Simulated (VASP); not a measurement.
A run of VASP 6.6.1 is set up as follows.

INCAR

```
SYSTEM = Si8N
  ALGO = Normal
  EDIFF = 1E-7
  EDIFFG = -0.01
  ENCUT = 600
  GGA = PE
  IBRION = 2
  ISIF = 3
  ISMEAR = 0
  LASPH = .TRUE.
  LCHARG = .FALSE.
  LREAL = .FALSE.
  LWAVE = .FALSE.
  NELM = 100
  NSW = 100
  PREC = Accurate
  SIGMA = 0.1
```

Contents of KPOINTS:

```
k-points
0
G
  6 6 14
  0 0 0
```

File POSCAR:

```
Si8N
1.0
    8.1775890297      0.0000000000      0.0000000000
   -4.0887945148      7.0819998414      0.0000000000
    0.0000000000      0.0000000000      2.6703201544
Si N
8 1
Direct
    0.8354507520      0.1645492480      0.0000000000
    0.8354507520      0.6709015039      0.0000000000
    0.3290984961      0.1645492480      0.0000000000
    0.1645492480      0.8354507520      0.0000000000
    0.1645492480      0.3290984961      0.0000000000
    0.6709015039      0.8354507520      0.0000000000
    0.3333333333      0.6666666667      0.0000000000
    0.6666666667      0.3333333333      0.0000000000
    0.0000000000      0.0000000000      0.5000000000
```

Potentials or basis: VASP PAW PBE potentials, release 64 (Si, N).

Command:

```bash
$ cat potpaw_PBE.64/Si/POTCAR potpaw_PBE.64/N/POTCAR > POTCAR
$ mpirun -np 1 vasp_std > vasp.out
```

Q: Predict the space group after relaxing (to 0.1 Å).

A: P6/mmm (No. 191).

Q: Estimate the relaxed cell.

A: a = 8.190 Å, b = 8.190 Å, c = 2.659 Å, α = 90.00°, β = 90.00°, γ = 120.00°.

Forces in eV/Å, atoms in the order of the input:
```
Si   0.005 -0.003  0.000
Si   0.000  0.006  0.000
Si  -0.005 -0.003  0.000
Si  -0.005  0.003  0.000
Si   0.000 -0.006  0.000
Si   0.005  0.003  0.000
Si   0.000  0.000  0.000
Si   0.000  0.000  0.000
N    0.000  0.000  0.000
```

Caveat: the highest band isn't always empty, so the run may have too few bands.

Run time: the PBE cell relaxation behind this (9 atoms in its input) took 11 min of wall time on one MPI rank of Intel Xeon Platinum 8175M (Skylake/Cascade Lake). The host was shared, so the time is rough.

Follow-up:

There is a warning in the output of the VASP run above:

```
Your highest band is occupied at some k-points! Unless you are
performing a calculation for an insulator or semiconductor, without
unoccupied bands, you have included TOO FEW BANDS!! Please increase
the parameter NBANDS in file INCAR to ensure that the highest band
is unoccupied at all k-points. It is always recommended to include
a few unoccupied bands to accelerate the convergence of
molecular-dynamics runs (even for insulators or semiconductors),
since the presence of unoccupied bands improves wavefunction
prediction and helps to suppress 'band-crossings'.
```

With 23 bands the highest one wasn't always empty. A run without an empty band can't tell whether further states should be occupied, and if they should, its results are off.

The run was repeated with this line in the INCAR, all else as before:

```
NBANDS = 33
```

The warning no longer appears.

|  | first run | second run |
| --- | --- | --- |
| relaxed length of the first cell vector (Å) | 8.190 | 8.186 |
| relaxed length of the third cell vector (Å) | 2.659 | 2.657 |

Here the values hardly move, which could only be known by checking.

Both runs used VASP 6.6.1, the later one in a build with local bug fixes. The second took 15 min on one core of an Intel Xeon Platinum 8375C, on a shared host.
